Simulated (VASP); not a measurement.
# SrCa in VASP: a series of runs

The runs below take SrCa through single point, with LDA.

All numbers are computed with VASP 6.6.1; they aren't measurements. Logs are shortened: lines on timing, memory, paths and dates and some standing lists are left out, and cuts for length are marked.

**1. The cell of the first run**

The cell holds a slab with vacuum, 4 atoms: a = 4.135 Å, b = 4.135 Å, c = 16.102 Å, α = 90.00°, β = 90.00°, γ = 120.00°.

**2. Single point, LDA**

File INCAR:

```
  PREC = Accurate
  ENCUT = 520
  EDIFF = 1E-6
  ISMEAR = -1
  SIGMA = 0.15
  LREAL = F
  LASPH = T
  NELM = 100
  ALGO = Normal
  ISIF = 2
  LWAVE = F
  LCHARG = F
  LDIPOL = T
  IDIPOL = 3
  DIPOL = 0.5 0.5 0.500
  GGA = CA
  NBANDS = 28
```

File KPOINTS:

```
Automatic mesh
0
Gamma
  5 5 1
```

File POSCAR:

```
SrCa
1.0
    4.1347482800      0.0000000000      0.0000000000
   -2.0673741400      3.5807970600      0.0000000000
    0.0000000000      0.0000000000     16.1024865450
Sr Ca
2 2
Direct
    0.3333333333      0.6666666667      0.3954355433
    0.0000000000      1.0000000000      0.8136933702
    0.0000000000      0.0000000000      0.1863066298
    0.6666666667      0.3333333333      0.6045644567
```

Potentials or basis: VASP PAW LDA potentials, release 64 (Sr_sv, Ca_sv).

On the command line:

```
$ cat potpaw_LDA.64/Sr_sv/POTCAR potpaw_LDA.64/Ca_sv/POTCAR > POTCAR
$ mpirun -np 1 vasp_std > vasp.out
```

OUTCAR:

```text
PREC = Accurate
   ENCUT = 520
   EDIFF = 1E-6
   ISMEAR = -1
   LREAL = F
   LASPH = T
   NELM = 100
   ISIF = 2
   GGA = CA

 ion  position               nearest neighbor table
   1  0.333  0.667  0.395-   4 4.13   4 4.13   3 4.13   3 4.13   4 4.13   3 4.13
   2  0.000  0.000  0.814-   4 4.13   4 4.13   4 4.13
   3  0.000  0.000  0.186-   1 4.13   1 4.13   1 4.13
   4  0.667  0.333  0.605-   1 4.13   1 4.13   2 4.13   2 4.13   1 4.13   2 4.13

  LATTYP: Found a hexagonal cell.
 ALAT       =     4.1347482800
 C/A-ratio  =     3.8944297100

  Lattice vectors:

 A1 = (   4.1347482800,   0.0000000000,   0.0000000000)
 A2 = (  -2.0673741400,   3.5807970600,   0.0000000000)
 A3 = (   0.0000000000,   0.0000000000,  16.1024865450)

Analysis of symmetry for initial positions (statically):
=====================================================================
 Subroutine PRICEL returns:
 Original cell was already a primitive cell.

 Routine SETGRP: Setting up the symmetry group for a
 hexagonal supercell.

 Subroutine GETGRP returns: Found  6 space group operations
 (whereof  6 operations were pure point group operations)
 out of a pool of 24 trial point group operations.

The static configuration has the point symmetry C_3v.

Analysis of symmetry for dynamics (positions and initial velocities):
=====================================================================
 Subroutine PRICEL returns:
 Original cell was already a primitive cell.

 Routine SETGRP: Setting up the symmetry group for a
 hexagonal supercell.

 Subroutine GETGRP returns: Found  6 space group operations
 (whereof  6 operations were pure point group operations)
 out of a pool of 24 trial point group operations.

The dynamic configuration has the point symmetry C_3v.

 Subroutine INISYM returns: Found  6 space group operations
 (whereof  6 operations are pure point group operations),
 and found     1 'primitive' translations

----------------------------------------------------------------------------------------

                                     Primitive cell

  volume of cell :     238.4085

  direct lattice vectors                    reciprocal lattice vectors
     4.134748280  0.000000000  0.000000000     0.241852691  0.139633716  0.000000000
    -2.067374140  3.580797060  0.000000000     0.000000000  0.279267432  0.000000000
     0.000000000  0.000000000 16.102486545     0.000000000  0.000000000  0.062102210

  length of vectors
     4.134748280  4.134748290 16.102486545     0.279267433  0.279267432  0.062102210

  position of ions in fractional coordinates (direct lattice)
     0.333333333  0.666666667  0.395435543
     0.000000000  0.000000000  0.813693370
     0.000000000  0.000000000  0.186306630
     0.666666667  0.333333333  0.604564457

  ion indices of the primitive-cell ions
   primitive index   ion index
                 1           1
                 2           2
                 3           3
                 4           4

----------------------------------------------------------------------------------------

 KPOINTS: Automatic mesh

Automatic generation of k-mesh.
 Grid dimensions read from file:
 generate k-points for:    5    5    1

 Generating k-lattice:

  Cartesian coordinates                     Fractional coordinates (reciprocal lattice)
     0.048370538  0.027926743  0.000000000     0.200000000  0.000000000  0.000000000
     0.000000000  0.055853486  0.000000000     0.000000000  0.200000000  0.000000000
     0.000000000  0.000000000  0.062102210     0.000000000  0.000000000  1.000000000

  Length of vectors
     0.055853487  0.055853486  0.062102210

  Shift w.r.t. Gamma in fractional coordinates (k-lattice)
     0.000000000  0.000000000  0.000000000

 Subroutine IBZKPT returns following result:
 ===========================================

 Found      5 irreducible k-points:

 Following reciprocal coordinates:
            Coordinates               Weight
  0.000000  0.000000  0.000000      1.000000
  0.200000  0.000000  0.000000      6.000000
  0.400000 -0.000000  0.000000      6.000000
  0.200000  0.200000  0.000000      6.000000
  0.400000  0.200000  0.000000      6.000000
   k-points           NKPTS =      5   k-points in BZ     NKDIM =      5   number of bands    NBANDS=     28
   number of dos      NEDOS =    301   number of ions     NIONS =      4
   total plane-waves  NPLWV = 122880
   dimension x,y,z NGX =    32 NGY =   32 NGZ =  120
   dimension x,y,z NGXF=    64 NGYF=   64 NGZF=  240
   ions per type =               2   2
   NGX,Y,Z   is equivalent  to a cutoff of  12.87, 12.87, 12.39 a.u.
   NGXF,Y,Z  is equivalent  to a cutoff of  25.73, 25.73, 24.78 a.u.
 SYSTEM =  unknown system
   PREC   = accura    normal or accurate (medium, high low for compatibility)
   ISTART =      0    job   : 0-new  1-cont  2-samecut
   ICHARG =      2    charge: 1-file 2-atom 10-const
   ISPIN  =      1    spin polarized calculation?
   LNONCOLLINEAR =      F non collinear calculations
   LSORBIT =      F    spin-orbit coupling
   LASPH  =      T    aspherical Exc in radial PAW
   ENCUT  =  520.0 eV  38.22 Ry    6.18 a.u.   7.69  7.69 29.94*2*pi/ulx,y,z
   NELM   =    100;   NELMIN=  2; NELMDL= -5     # of ELM steps
   EDIFF  = 0.1E-05   stopping-criterion for ELM
   LREAL  =      F    real-space projection
   EDIFFG = 0.1E-04   stopping-criterion for IOM
   NSW    =      0    number of steps for IOM
   IBRION =     -1    ionic relax: 0-MD 1-quasi-New 2-CG
   NFREE  =      0    steps in history (QN), initial steepest desc. (CG)
   ISIF   =      2    stress and relaxation
   ISYM   =      2    0-nonsym 1-usesym 2-fastsym
   POTIM  = 0.5000    time-step for ionic-motion
   TEBEG  =    0.0;   TEEND  =   0.0 temperature during run
   PSTRESS=    0.0 pullay stress
   NELECT =      40.0000    total number of electrons
   NUPDOWN=      -1.0000    fix difference up-down
   EMIN   =  10.00;   EMAX   =-10.00  energy-range for DOS
   EFERMI =   0.00;   METHOD = LEGACY
   ISMEAR =    -1;   SIGMA  =   0.15  broadening in eV -4-tet -1-fermi 0-gaus
   EFERMI_NEDOS =   21; number of points for ismear=-14 and -15
   IALGO  =     38    algorithm
   IMIX   =      4    mixing-type and parameters
     AMIX     =   0.40;   BMIX     =  1.00
     AMIX_MAG =   1.60;   BMIX_MAG =  1.00
  volume/ion in A,a.u.               =      59.60       402.21
  Fermi-wavevector in a.u.,A,eV,Ry     =   0.902930  1.706291 11.092602  0.815283
  Thomas-Fermi vector in A             =   2.026194
   LORBIT       =      0    0 simple, 1 ext, 2 COOP (PROOUT), +10 PAW based schemes
   GGA     = CA    functional components
   LHFCALC =     F    Hartree Fock is set to
   AEXX    =    0.0000 exact exchange contribution
   IVDW    =     0    specifies the selected vdW correction
   LEPSILON=     F    determine dielectric tensor
   LRPA    =     F    only Hartree local field effects (RPA)
 non-spin polarized calculation
  energy-cutoff  :      520.00
  volume of cell :      238.41
 maximum number of plane-waves:      6461
 NGX is ok and might be reduce to    32
   NGX = 15   NGY = 15   NGZ = 59

 dipolmoment           0.000000      0.000000      0.002710 electrons x Angstroem

 number of electron      40.0000000 magnetization

 dipolmoment           0.000000      0.000000     -0.024500 electrons x Angstroem

 Free energy of the ion-electron system (eV)
  ---------------------------------------------------
  ext. energy  EPLUGINS =         0.00000000
  ---------------------------------------------------
  free energy    TOTEN  =        -7.41375296 eV

  energy without entropy =       -6.97056151  energy(sigma->0) =       -7.19215723

 E-fermi :   0.7843     XC(G=0):  -6.9612

 val. band max:        0.7450841009   @ k =   0.2000   0.0000   0.0000
 cond. band min:       0.8462402249   @ k =   0.2000   0.2000   0.0000
 fundamental gap:      0.1011561240
 Fermi energy:         0.7843170540

 k-point     1 :       0.0000    0.0000    0.0000
  band No.  band energies     occupation
      1     -41.4059      2.00000
      2     -41.0212      2.00000
      3     -35.7621      2.00000
      4     -35.4254      2.00000
      5     -22.7106      2.00000
      6     -22.6139      2.00000
      7     -22.6139      2.00000
      8     -22.3042      2.00000
      9     -22.2551      2.00000
     10     -22.2551      2.00000
     11     -17.8807      2.00000
     12     -17.7215      2.00000
     13     -17.7215      2.00000
     14     -17.5175      2.00000
     15     -17.4159      2.00000
     16     -17.4159      2.00000
     17      -2.7760      2.00000
     18      -2.2417      2.00000
     19      -1.6483      2.00000
     20      -0.6221      1.99983
     21       0.5887      1.57294
     22       1.5295      0.01382
     23       1.8950      0.00122
     24       2.6889      0.00001
     25       2.6895      0.00001
     26       2.6933      0.00001
     27       2.7883      0.00000
     28       2.8903      0.00000

 k-point     2 :       0.2000    0.0000    0.0000
  band No.  band energies     occupation
      1     -41.4045      2.00000
      2     -41.0197      2.00000
      3     -35.7570      2.00000
      4     -35.4202      2.00000
      5     -22.7081      2.00000
      6     -22.6337      2.00000
      7     -22.6188      2.00000
      8     -22.3015      2.00000
      9     -22.2754      2.00000
     10     -22.2601      2.00000
     11     -17.8707      2.00000
     12     -17.7949      2.00000
     13     -17.7387      2.00000
     14     -17.5069      2.00000
     15     -17.4907      2.00000
     16     -17.4334      2.00000
     17      -2.2177      2.00000
     18      -1.6999      2.00000
     19      -1.1189      1.99999
     20      -0.0617      1.99292
     21       0.7451      1.13004
     22       1.6112      0.00804
     23       1.8258      0.00193
     24       2.1936      0.00017
     25       2.2618      0.00011
     26       2.3089      0.00008
     27       2.4725      0.00003
     28       2.9268      0.00000

 k-point     3 :       0.4000   -0.0000    0.0000
  band No.  band energies     occupation
      1     -41.4021      2.00000
      2     -41.0173      2.00000
      3     -35.7488      2.00000
      4     -35.4118      2.00000
      5     -22.7041      2.00000
      6     -22.6654      2.00000
      7     -22.6267      2.00000
      8     -22.3080      2.00000
      9     -22.2971      2.00000
     10     -22.2682      2.00000
     11     -17.9106      2.00000
     12     -17.8543      2.00000
     13     -17.7665      2.00000
     14     -17.6085      2.00000
     15     -17.4896      2.00000
     16     -17.4616      2.00000
     17      -0.8074      1.99995
     18      -0.4176      1.99934
     19       0.0448      1.98565
     20       0.7133      1.23224
     21       0.9767      0.43412
     22       1.1432      0.16750
     23       1.3777      0.03756
     24       1.4623      0.02154
     25       1.7573      0.00304
     26       1.9237      0.00100
     27       2.2112      0.00015
     28       2.6930      0.00001

 k-point     4 :       0.2000    0.2000    0.0000
  band No.  band energies     occupation
      1     -41.4026      2.00000
      2     -41.0178      2.00000
      3     -35.7504      2.00000
      4     -35.4134      2.00000
      5     -22.7048      2.00000
      6     -22.6543      2.00000
      7     -22.6303      2.00000
      8     -22.2979      2.00000
      9     -22.2966      2.00000
     10     -22.2719      2.00000
     11     -17.8699      2.00000
     12     -17.8575      2.00000
     13     -17.7806      2.00000
     14     -17.5671      2.00000
     15     -17.4929      2.00000
     16     -17.4760      2.00000
     17      -1.2109      2.00000
     18      -0.7573      1.99993
     19      -0.1897      1.99698
     20       0.8462      0.79647
     21       0.9965      0.39100
     22       1.4526      0.02298
     23       1.5543      0.01173
     24       1.6068      0.00828
     25       1.7836      0.00255
     26       1.8701      0.00144
     27       2.1696      0.00020
     28       2.8231      0.00000

 k-point     5 :       0.4000    0.2000    0.0000
  band No.  band energies     occupation
      1     -41.4014      2.00000
      2     -41.0166      2.00000
      3     -35.7463      2.00000
      4     -35.4092      2.00000
      5     -22.7028      2.00000
      6     -22.6641      2.00000
      7     -22.6402      2.00000
      8     -22.3067      2.00000
      9     -22.2957      2.00000
     10     -22.2821      2.00000
     11     -17.9053      2.00000
     12     -17.8493      2.00000
     13     -17.8168      2.00000
     14     -17.6030      2.00000
     15     -17.5129      2.00000
     16     -17.4843      2.00000
     17       0.2209      1.95433
     18       0.3558      1.89133
     19       0.5673      1.61903
     20       0.6447      1.43451
     21       0.9863      0.41286
     22       1.2166      0.10614
     23       1.3412      0.04766
     24       1.5272      0.01403
     25       1.6580      0.00589
     26       1.8462      0.00168
     27       1.9488      0.00085
     28       2.2943      0.00008

------------------------ aborting loop because EDIFF is reached ----------------------------------------

 vacuum level on the upper side and lower side of the slab       (xc-potential included)        -3.739        -3.380

  FORCE on cell =-STRESS in cart. coord.  units (eV):
  Direction    XX          YY          ZZ          XY          YZ          ZX
  --------------------------------------------------------------------------------------
  -------------------------------------------------------------------------------------
  Total       -2.2737677     -2.2737677     -2.8198741      0.0000000      0.0000000     -0.0000000
  in kB      -15.2804077    -15.2804078    -18.9504084      0.0000000      0.0000000     -0.0000000
  external PRESSURE =     -16.5037413 kB  Pullay stress =       0.0000000 kB

 VOLUME and BASIS-vectors are now :
 -----------------------------------------------------------------------------
  energy-cutoff  :      520.00
  volume of cell :      238.41
      direct lattice vectors                 reciprocal lattice vectors
     4.134748280  0.000000000  0.000000000     0.241852691  0.139633716  0.000000000
    -2.067374140  3.580797060  0.000000000     0.000000000  0.279267432  0.000000000
     0.000000000  0.000000000 16.102486545     0.000000000  0.000000000  0.062102210

 POSITION                                       TOTAL-FORCE (eV/Angst)
 -----------------------------------------------------------------------------------
     -0.00000      2.38720      6.36750        -0.000000     -0.000000     -0.075590
      0.00000      0.00000     13.10249         0.000000     -0.000000     -0.136498
      0.00000      0.00000      3.00000         0.000000      0.000000      0.132704
      2.06737      1.19360      9.73499         0.000000     -0.000000      0.079384
 -----------------------------------------------------------------------------------
    total drift:                               -0.000000      0.000000     -0.030897

  FREE ENERGIE OF THE ION-ELECTRON SYSTEM (eV)
  ---------------------------------------------------
  free  energy   TOTEN  =        -7.4137529564 eV

  energy  without entropy=       -6.9705615083  energy(sigma->0) =       -7.19215723

 vacuum level on the upper side and lower side of the slab         0.318         0.688
```

It took 57 s on 1 thread of Intel Xeon Platinum 8375C at 2.90GHz (Ice Lake), shared host; peak memory 0.28 GiB.

What came out:

- Free energy: -7.4138 eV
- Largest force: 0.136 eV/Å
- Band gap on the k mesh: zero (band 20 reaches 0.85 eV, above the bottom of band 21 at 0.59 eV)

Forces in eV/Å, atoms in the order of the input:
```
Sr   0.000  0.000 -0.076
Sr   0.000  0.000 -0.136
Ca   0.000  0.000  0.133
Ca   0.000  0.000  0.079
```

(Part 1 of 2 ends here.)

The «fundamental gap» in VASP's log is the distance between the sampled levels on either side of the Fermi energy, which even a metal has on a finite mesh.

A second look at the settings:

There is a warning in the output of one of the VASP runs behind these results (SrCa, LDA, 5×5×1 mesh):

```
The minimum charge density times volume of the cell along the axis
of the dipole correction is larger 1E-1, which could mean that your
workfunction is not accurate as there is no field free region in
your cell. Please consider either increasing the size of your cell
along the dipole correction (vacuum dimension) or perhaps
increasing the precision of your calculation.
```

The vacuum is too thin. The density hasn't died away where the dipole correction puts its step in the potential, so the correction isn't reliable.

The run was repeated with 8 Å more vacuum around the slab, and nothing else changed.

The warning no longer appears.

|  | first run | second run |
| --- | --- | --- |
| dipole moment along the normal (e·Å) | -0.025 | -0.007 |
| energy per atom, σ → 0 (eV) | -1.7980 | -1.7763 |
| largest force on an atom (eV/Å) | 0.136 | 0.259 |

With the change the energy per atom rises by 0.0217 eV and the largest force rises by 0.123 eV/Å. As far as this setting goes, the second run's values are the better ones. The other settings are as before, and weren't tested. The second run is a new one, and none of those above.

Both runs used VASP 6.6.1, the later one in a build with local bug fixes that don't change this comparison. The second took 105 s on one core of an Intel Xeon Platinum 8375C, on a shared host.
